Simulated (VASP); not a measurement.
# Na5H (P-62m) in VASP: relaxation of cell and atoms with PBE

Aim: the relaxation of cell and atoms of Na5H with PBE.

Program: VASP 6.6.1. These are calculated values, not measurements. Logs are shortened: lines on timing, memory, paths and dates and some standing lists are left out, and cuts for length are marked.

### 1 The cell of the first run

The structure is hexagonal, space group P-62m (No. 189). The conventional cell has a = 5.765 Å, b = 5.765 Å, c = 5.101 Å, α = 90.00°, β = 90.00°, γ = 120.00°. Na (site symmetry m2m) has 10 Na at 3.08 to 3.92 Å and 2 H at 3.41 Å within 4.0 Å. Na (site symmetry -6) has 9 Na at 3.11 to 3.33 Å and 3 H at 3.33 Å within 4.1 Å. H (site symmetry -62m) has 18 Na at 3.33 to 4.33 Å within 4.4 Å.

The cell was generated, and may not be a known phase.

### 2 Relaxation of cell and atoms, PBE

INCAR

```
  ALGO = Normal
  EDIFF = 1E-7
  EDIFFG = -0.04
  ENCUT = 1230
  GGA = PE
  GGA_COMPAT = F
  IBRION = 2
  ISIF = 3
  ISMEAR = 0
  LASPH = T
  LCHARG = F
  LREAL = F
  LWAVE = F
  NELM = 120
  NELMIN = 4
  NSW = 90
  PREC = Accurate
  SIGMA = 0.1
```

KPOINTS

```
k-points
0
Gamma
  3 3 4
```

POSCAR

```
Na5H
1.0
    5.7652214800      0.0000000000      0.0000000000
   -2.8826107400      4.9928282600      0.0000000000
    0.0000000000      0.0000000000      5.1009950700
Na H
5 1
Direct
    0.0000000000      0.6075096100      0.0000000000
    0.6075096100      0.0000000000      0.0000000000
    0.3924903900      0.3924903900      0.0000000000
    0.6666666700      0.3333333300      0.5000000000
    0.3333333300      0.6666666700      0.5000000000
    0.0000000000      0.0000000000      0.5000000000
```

Potentials or basis: VASP PAW PBE potentials, release 64 (Na_sv, H_h).

On the command line:

```
> cat potpaw_PBE.64/Na_sv/POTCAR potpaw_PBE.64/H_h/POTCAR > POTCAR
> mpirun -np 1 vasp_std > vasp.out
```

OUTCAR:

```text
EDIFF = 1E-7
   EDIFFG = -0.04
   ENCUT = 1230
   GGA = PE
   IBRION = 2
   ISIF = 3
   ISMEAR = 0
   LASPH = T
   LREAL = F
   NELM = 120
   NELMIN = 4
   NSW = 90
   PREC = Accurate

 ion  position               nearest neighbor table
   1  0.000  0.608  0.000-
   2  0.608  0.000  0.000-
   3  0.392  0.392  0.000-
   4  0.667  0.333  0.500-
   5  0.333  0.667  0.500-
   6  0.000  0.000  0.500-

  LATTYP: Found a hexagonal cell.
 ALAT       =     5.7652214800
 C/A-ratio  =     0.8847873560

  Lattice vectors:

 A1 = (   5.7652214800,   0.0000000000,   0.0000000000)
 A2 = (  -2.8826107400,   4.9928282600,   0.0000000000)
 A3 = (   0.0000000000,   0.0000000000,   5.1009950700)

Analysis of symmetry for initial positions (statically):
=====================================================================
 Subroutine PRICEL returns:
 Original cell was already a primitive cell.

 Routine SETGRP: Setting up the symmetry group for a
 hexagonal supercell.

 Subroutine GETGRP returns: Found 12 space group operations
 (whereof 12 operations were pure point group operations)
 out of a pool of 24 trial point group operations.

The static configuration has the point symmetry D_3h.

Analysis of symmetry for dynamics (positions and initial velocities):
=====================================================================
 Subroutine PRICEL returns:
 Original cell was already a primitive cell.

 Routine SETGRP: Setting up the symmetry group for a
 hexagonal supercell.

 Subroutine GETGRP returns: Found 12 space group operations
 (whereof 12 operations were pure point group operations)
 out of a pool of 24 trial point group operations.

The dynamic configuration has the point symmetry D_3h.

 Subroutine INISYM returns: Found 12 space group operations
 (whereof 12 operations are pure point group operations),
 and found     1 'primitive' translations

----------------------------------------------------------------------------------------

                                     Primitive cell

  volume of cell :     146.8309

  direct lattice vectors                    reciprocal lattice vectors
     5.765221480  0.000000000  0.000000000     0.173453874  0.100143641  0.000000000
    -2.882610740  4.992828260  0.000000000     0.000000000  0.200287282  0.000000000
     0.000000000  0.000000000  5.100995070     0.000000000  0.000000000  0.196040182

  length of vectors
     5.765221480  5.765221480  5.100995070     0.200287282  0.200287282  0.196040182

  position of ions in fractional coordinates (direct lattice)
     0.000000000  0.607509610  0.000000000
     0.607509610  0.000000000  0.000000000
     0.392490390  0.392490390  0.000000000
     0.666666670  0.333333330  0.500000000
     0.333333330  0.666666670  0.500000000
     0.000000000  0.000000000  0.500000000

  ion indices of the primitive-cell ions
   primitive index   ion index
                 1           1
                 2           2
                 3           3
                 4           4
                 5           5
                 6           6

----------------------------------------------------------------------------------------

 KPOINTS: k-points

Automatic generation of k-mesh.
 Grid dimensions read from file:
 generate k-points for:    3    3    4

 Generating k-lattice:

  Cartesian coordinates                     Fractional coordinates (reciprocal lattice)
     0.057817958  0.033381214  0.000000000     0.333333333  0.000000000  0.000000000
     0.000000000  0.066762427  0.000000000     0.000000000  0.333333333  0.000000000
     0.000000000  0.000000000  0.049010045     0.000000000  0.000000000  0.250000000

  Length of vectors
     0.066762427  0.066762427  0.049010045

  Shift w.r.t. Gamma in fractional coordinates (k-lattice)
     0.000000000  0.000000000  0.000000000

 Subroutine IBZKPT returns following result:
 ===========================================

 Found      9 irreducible k-points:

 Following reciprocal coordinates:
            Coordinates               Weight
  0.000000  0.000000  0.000000      1.000000
  0.333333 -0.000000  0.000000      6.000000
  0.333333  0.333333  0.000000      2.000000
  0.000000  0.000000  0.250000      2.000000
  0.333333 -0.000000  0.250000     12.000000
  0.333333  0.333333  0.250000      4.000000
  0.000000  0.000000  0.500000      1.000000
  0.333333 -0.000000  0.500000      6.000000
  0.333333  0.333333  0.500000      2.000000
   k-points           NKPTS =      9   k-points in BZ     NKDIM =      9   number of bands    NBANDS=     27
   number of dos      NEDOS =    301   number of ions     NIONS =      6
   total plane-waves  NPLWV = 294000
   dimension x,y,z NGX =    70 NGY =   70 NGZ =   60
   dimension x,y,z NGXF=   140 NGYF=  140 NGZF=  120
   ions per type =               5   1
   NGX,Y,Z   is equivalent  to a cutoff of  20.19, 20.19, 19.55 a.u.
   NGXF,Y,Z  is equivalent  to a cutoff of  40.37, 40.37, 39.11 a.u.
 SYSTEM =  unknown system
   PREC   = accura    normal or accurate (medium, high low for compatibility)
   ISTART =      0    job   : 0-new  1-cont  2-samecut
   ICHARG =      2    charge: 1-file 2-atom 10-const
   ISPIN  =      1    spin polarized calculation?
   LNONCOLLINEAR =      F non collinear calculations
   LSORBIT =      F    spin-orbit coupling
   LASPH  =      T    aspherical Exc in radial PAW
   ENCUT  = 1230.0 eV  90.40 Ry    9.51 a.u.  16.49 16.49 14.59*2*pi/ulx,y,z
   NELM   =    120;   NELMIN=  4; NELMDL= -5     # of ELM steps
   EDIFF  = 0.1E-06   stopping-criterion for ELM
   LREAL  =      F    real-space projection
   EDIFFG = -.4E-01   stopping-criterion for IOM
   NSW    =     90    number of steps for IOM
   IBRION =      2    ionic relax: 0-MD 1-quasi-New 2-CG
   NFREE  =      1    steps in history (QN), initial steepest desc. (CG)
   ISIF   =      3    stress and relaxation
   ISYM   =      2    0-nonsym 1-usesym 2-fastsym
   POTIM  = 0.5000    time-step for ionic-motion
   TEBEG  =    0.0;   TEEND  =   0.0 temperature during run
   PSTRESS=    0.0 pullay stress
   NELECT =      46.0000    total number of electrons
   NUPDOWN=      -1.0000    fix difference up-down
   EMIN   =  10.00;   EMAX   =-10.00  energy-range for DOS
   EFERMI =   0.00;   METHOD = LEGACY
   ISMEAR =     0;   SIGMA  =   0.10  broadening in eV -4-tet -1-fermi 0-gaus
   EFERMI_NEDOS =   21; number of points for ismear=-14 and -15
   IALGO  =     38    algorithm
   IMIX   =      4    mixing-type and parameters
     AMIX     =   0.40;   BMIX     =  1.00
     AMIX_MAG =   1.60;   BMIX_MAG =  1.00
  volume/ion in A,a.u.               =      24.47       165.14
  Fermi-wavevector in a.u.,A,eV,Ry     =   1.111872  2.101134 16.820340  1.236260
  Thomas-Fermi vector in A             =   2.248440
   LORBIT       =      0    0 simple, 1 ext, 2 COOP (PROOUT), +10 PAW based schemes
   GGA     = PE    functional components
   LHFCALC =     F    Hartree Fock is set to
   AEXX    =    0.0000 exact exchange contribution
   IVDW    =     0    specifies the selected vdW correction
   LEPSILON=     F    determine dielectric tensor
   LRPA    =     F    only Hartree local field effects (RPA)
 conjugate gradient relaxation of ions
 non-spin polarized calculation
 Gauss-broadening in eV      SIGMA  =   0.10
  energy-cutoff  :     1230.00
  volume of cell :      146.83
 maximum number of plane-waves:     14490
 NGX is ok and might be reduce to    70

--------------------------------------- Ionic step        1  -------------------------------------------

 number of electron      45.9999988 magnetization

 Free energy of the ion-electron system (eV)
  ---------------------------------------------------
  ext. energy  EPLUGINS =         0.00000000
  ---------------------------------------------------
  free energy    TOTEN  =        -7.53051047 eV

  energy without entropy =       -7.53011068  energy(sigma->0) =       -7.53031058

------------------------ aborting loop because EDIFF is reached ----------------------------------------

  FORCE on cell =-STRESS in cart. coord.  units (eV):
  Direction    XX          YY          ZZ          XY          YZ          ZX
  --------------------------------------------------------------------------------------
  -------------------------------------------------------------------------------------
  Total        3.3831928      3.3831928      5.0443002      0.0000000      0.0000000      0.0000000
  in kB       36.9164393     36.9164393     55.0419710      0.0000000      0.0000000      0.0000000
  external PRESSURE =      42.9582832 kB  Pullay stress =       0.0000000 kB
[... 101 lines left out ...]
  FREE ENERGIE OF THE ION-ELECTRON SYSTEM (eV)
  ---------------------------------------------------
  free  energy   TOTEN  =        -8.2017177992 eV

  energy  without entropy=       -8.1997222751  energy(sigma->0) =       -8.20072004

[... ionic steps 4 to 27 ...]

--------------------------------------- Ionic step       28  -------------------------------------------

 number of electron      46.0000014 magnetization

------------------------ aborting loop because EDIFF is reached ----------------------------------------

  FORCE on cell =-STRESS in cart. coord.  units (eV):
  Direction    XX          YY          ZZ          XY          YZ          ZX
  --------------------------------------------------------------------------------------
  -------------------------------------------------------------------------------------
  Total       -0.3335099     -0.3335099      0.4161071      0.0000000      0.0000000      0.0000000
  in kB       -3.0194861     -3.0194861      3.7672937      0.0000000      0.0000000      0.0000000
  external PRESSURE =      -0.7572261 kB  Pullay stress =       0.0000000 kB
[... 65 lines left out ...]
  energy  without entropy=       -9.2024844201  energy(sigma->0) =       -9.21314595

--------------------------------------- Ionic step       30  -------------------------------------------

 number of electron      46.0000015 magnetization

 Free energy of the ion-electron system (eV)
  ---------------------------------------------------
  ext. energy  EPLUGINS =         0.00000000
  ---------------------------------------------------
  free energy    TOTEN  =        -9.22733608 eV

  energy without entropy =       -9.20579664  energy(sigma->0) =       -9.21656636

 E-fermi :   0.9016     XC(G=0):  -6.6422

 val. band max:        0.8919959421   @ k =   0.0000   0.0000   0.0000
 cond. band min:       1.2080065308   @ k =   0.3333  -0.0000   0.5000
 fundamental gap:      0.3160105887
 Fermi energy:         0.9015860253

 k-point     1 :       0.0000    0.0000    0.0000
  band No.  band energies     occupation
      1     -52.3881      2.00000
      2     -52.3833      2.00000
      3     -52.3833      2.00000
      4     -52.2069      2.00000
      5     -52.2069      2.00000
      6     -24.3417      2.00000
[... 292 lines left out ...]
  FREE ENERGIE OF THE ION-ELECTRON SYSTEM (eV)
  ---------------------------------------------------
  free  energy   TOTEN  =        -9.2273360804 eV

  energy  without entropy=       -9.2057966424  energy(sigma->0) =       -9.21656636

 reached required accuracy - stopping structural energy minimisation
```

Wall time 29 min (1 thread of Intel Xeon 6975P-C (Granite Rapids), shared host); peak memory 0.69 GiB.

Results:

```yaml
Free_energy: -9.2273 eV
Relaxed_volume: 29.45 Å³/atom
Relaxed_cell: a = 7.837 Å, b = 7.837 Å, c = 3.322 Å, α = 90.00°, β = 90.00°, γ = 120.00°
Space_group_after_relaxing_to_0.1_Å: P-62m (No. 189)
Energy_gained_by_relaxing: 282.8 meV/atom
Ionic_steps: 30
Pressure_after_relaxing: 0.0 GPa
Largest_force_after_relaxing: 0.031 eV/Å
```

Forces in eV/Å, atoms in the order of the input:
```
Na   0.016 -0.027  0.000
Na  -0.031  0.000  0.000
Na   0.016  0.027  0.000
Na   0.000  0.000  0.000
Na   0.000  0.000  0.000
H    0.000  0.000  0.000
```

Step by step:
| step | energy change (eV) | largest force (eV/Å) | pressure (GPa) | volume (Å³) |
| --- | --- | --- | --- | --- |
| 1 | 0.0000 | 0.8164 | 4.30 | 146.83 |
| 2 | -0.3886 | 0.6609 | 2.26 | 161.21 |
| 3 | -0.6712 | 0.4370 | 0.02 | 187.19 |
| 4 | -0.6845 | 0.3932 | -0.32 | 193.48 |
| 5 | -0.6854 | 0.3813 | -0.40 | 195.16 |
| 6 | -0.7232 | 0.3720 | -0.39 | 193.35 |
| 7 | -0.8281 | 0.3279 | -0.35 | 188.00 |
| 8 | -0.9729 | 0.1428 | -0.12 | 177.55 |
| 9 | -0.4608 | 1.1905 | 1.54 | 157.75 |
| 10 | -0.9783 | 0.1148 | -0.03 | 175.68 |
| 11 | -0.9782 | 0.0625 | 0.20 | 171.28 |
| 12 | -0.9844 | 0.0368 | 0.08 | 173.54 |
| 13 | -1.0067 | 0.0189 | 0.01 | 174.09 |
| 14 | -1.0582 | 0.0155 | -0.06 | 174.86 |
| 15 | -1.2141 | 0.0084 | 0.12 | 172.61 |
| 16 | -1.4656 | 0.1336 | 2.78 | 150.65 |
| 17 | -1.4707 | 0.0117 | 0.75 | 165.26 |
| 18 | -1.5529 | 0.0397 | 1.75 | 157.55 |
| 19 | -1.5515 | 0.0720 | 2.08 | 154.92 |
| 20 | -1.5232 | 0.1144 | 2.41 | 152.84 |
| 21 | -1.5271 | 0.1236 | 2.38 | 153.29 |
| 22 | -1.5316 | 0.1560 | 2.28 | 154.62 |
| 23 | -1.5396 | 0.1519 | 2.21 | 155.15 |
| 24 | -1.5623 | 0.1395 | 2.02 | 156.75 |
| 25 | -1.6020 | 0.1156 | 1.64 | 159.98 |
| 26 | -1.6591 | 0.0745 | 0.93 | 166.57 |
| 27 | -1.6884 | 0.0076 | -0.37 | 180.27 |
| 28 | -1.6916 | 0.0220 | -0.08 | 176.96 |
| 29 | -1.6933 | 0.0244 | -0.05 | 176.90 |
| 30 | -1.6968 | 0.0311 | 0.01 | 176.72 |

Final structure:
```yaml
crystal:
  lattice:
    - [7.83725, 0.00000, 0.00000]
    - [-3.91862, 6.78726, 0.00000]
    - [0.00000, 0.00000, 3.32214]
  atoms:
    - { symbol: Na, position: [0.00000, 0.76840, 0.00000] }
    - { symbol: Na, position: [0.76840, 0.00000, 0.00000] }
    - { symbol: Na, position: [0.23160, 0.23160, 0.00000] }
    - { symbol: Na, position: [0.66667, 0.33333, 0.50000] }
    - { symbol: Na, position: [0.33333, 0.66667, 0.50000] }
    - { symbol: H, position: [0.00000, 0.00000, 0.50000] }
```

Levels at points of the mesh, in eV from the Fermi level:
| k point | band 20 | band 21 | band 22 | band 23 | band 24 | band 25 | band 26 | band 27 |
| --- | --- | --- | --- | --- | --- | --- | --- | --- |
| (0.00, 0.00, 0.00) | -25.02 | -4.89 | -2.37 | -0.29 | -0.29 | -0.12 | -0.01 | -0.01 |
| (0.00, 0.00, 0.50) | -25.02 | -3.28 | -0.05 | 0.86 | 2.50 | 2.50 | 2.56 | 2.58 |

Caveat: the k points lie up to 0.47 Å⁻¹ apart in the final cell; the volume moved by over 15 % at a fixed basis, so the end points are rough; the highest band isn't always empty, so the run may have too few bands.

Follow-up:

The output of the VASP run above holds a warning:

```
Your highest band is occupied at some k-points! Unless you are
performing a calculation for an insulator or semiconductor, without
unoccupied bands, you have included TOO FEW BANDS!! Please increase
the parameter NBANDS in file INCAR to ensure that the highest band
is unoccupied at all k-points. It is always recommended to include
a few unoccupied bands to accelerate the convergence of
molecular-dynamics runs (even for insulators or semiconductors),
since the presence of unoccupied bands improves wavefunction
prediction and helps to suppress 'band-crossings'.
```

With 27 bands the highest one wasn't always empty. A run without an empty band can't tell whether further states should be occupied, and if they should, its results are off.

The run was repeated with this line in the INCAR, all else as before:

```
NBANDS = 38
```

The warning no longer appears.

|  | first run | second run |
| --- | --- | --- |
| energy per atom, σ → 0 (eV) | -1.5361 | -1.5362 |
| relaxed volume per atom (Å³) | 29.45 | 29.49 |
| relaxed length of the first cell vector (Å) | 7.837 | 7.831 |
| relaxed length of the third cell vector (Å) | 3.322 | 3.331 |

Here the values hardly move, which could only be known by checking.

Both runs used VASP 6.6.1, the later one in a build with local bug fixes. The second took 67 min on one core of an Intel Xeon Platinum 8375C, on a shared host.
